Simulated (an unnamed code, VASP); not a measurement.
**MgC2 in VASP and in the unnamed code**

Contents of INCAR:

```
PREC = Accurate ; ENCUT = 600
EDIFF = 1E-6 ; ISMEAR = -1
SIGMA = 0.05 ; LREAL = False
LASPH = True ; NELM = 120
ALGO = Normal ; ISIF = 2
LWAVE = False ; LCHARG = False
GGA = PE ; NBANDS = 27
GGA_COMPAT = False
```

KPOINTS

```
Automatic mesh
0
Gamma
  5 5 5
```

The input POSCAR:

```
MgC2
1.0
    3.9507770000      0.0000000000      0.0000000000
    0.0000000000      3.9507770000      0.0000000000
    0.0000000000      0.0000000000      4.9372181100
Mg C
2 4
Direct
    0.0000000000      0.0000000000      0.5000000000
    0.5000000000      0.5000000000      0.0000000000
    0.3876550000      0.6123450000      0.5000000000
    0.1123450000      0.1123450000      0.0000000000
    0.6123450000      0.3876550000      0.5000000000
    0.8876550000      0.8876550000      0.0000000000
```

Contents of input.yaml:

```yaml
crystal:
  lattice:
    - [3.950777, 0.0, 0.0]
    - [0.0, 3.950777, 0.0]
    - [0.0, 0.0, 4.93721811]
  atoms:
    - { symbol: Mg, position: [0.0, 0.0, 0.5] }
    - { symbol: Mg, position: [0.5, 0.5, 0.0] }
    - { symbol: C, position: [0.387655, 0.612345, 0.5] }
    - { symbol: C, position: [0.112345, 0.112345, 0.0] }
    - { symbol: C, position: [0.612345, 0.387655, 0.5] }
    - { symbol: C, position: [0.887655, 0.887655, 0.0] }
hamiltonian:
  xc: pbe
  pseudopotentials: { kind: paw }
kpoints:
  mp_grid: { grid: [5, 5, 5] }
scf:
  occupations: { method: fermi_dirac, width: 0.05 }
output:
  forces: true
  stress: true
  eigenvalues: true
```

Alike in both runs: task single point; functional PBE; k mesh 5 × 5 × 5; occupations fermi-dirac, width 0.05 eV; no spin polarisation.

|  | VASP | unnamed code |
| --- | --- | --- |
| version | VASP 6.6.1 | unnamed code |
| potentials or method | VASP PAW PBE potentials, release 64 (Mg_sv, C) | unnamed-code PAW |
| plane-wave cutoff (eV) | 600 | 420 |
| valence electrons in the cell | 36 | 36 |

```tsv
	VASP	unnamed code	unnamed code less VASP
gap on the k mesh at the Fermi level (eV)	2.60	2.60	+0.004
least direct gap on the mesh (eV)	2.91	2.91	-0.002
rms of the force components (eV/Å)	0.019	0.065	+0.0454
```

Atom by atom the forces differ by 0.045 eV/Å (rms over components).

Noted on VASP's run: the cutoff is short for stress, so the pressure is rough. Noted on the unnamed code's run: odd divisions of the mesh miss points on the zone boundary, where band edges often lie, so the gap on the mesh can be too wide.

Refining the calculation:

A setting needs another look in the VASP run above. ENCUT = 600 eV leaves little margin over the default cutoff (ENMAX) of the Mg_sv potential. An incomplete basis shows most in the stress, where it acts as a false pressure (Pulay stress), and so also in a relaxed cell. The usual choice for stresses is about 1.3 times the largest ENMAX.

So the calculation was run again with this line in the INCAR, all else as before:

```
ENCUT = 650
```

|  | first run | second run |
| --- | --- | --- |
| pressure (GPa) | 0.22 | 0.03 |
| gap on the k mesh (eV) | 2.60 | 2.60 |
| largest force on an atom (eV/Å) | 0.041 | 0.040 |

Here the changes are small in absolute terms, which could only be known by checking.

Both runs used VASP 6.6.1, the later one in a build with local bug fixes that don't change this comparison.

The programs were launched with these commands:

- VASP: `mpirun -np 1 vasp_std > vasp.out`
- unnamed code: `dft run input.yaml --threads 2 --pin off --max-ram 5632MiB --backend cpu --events-out ev --progress --plain --runs-dir out`
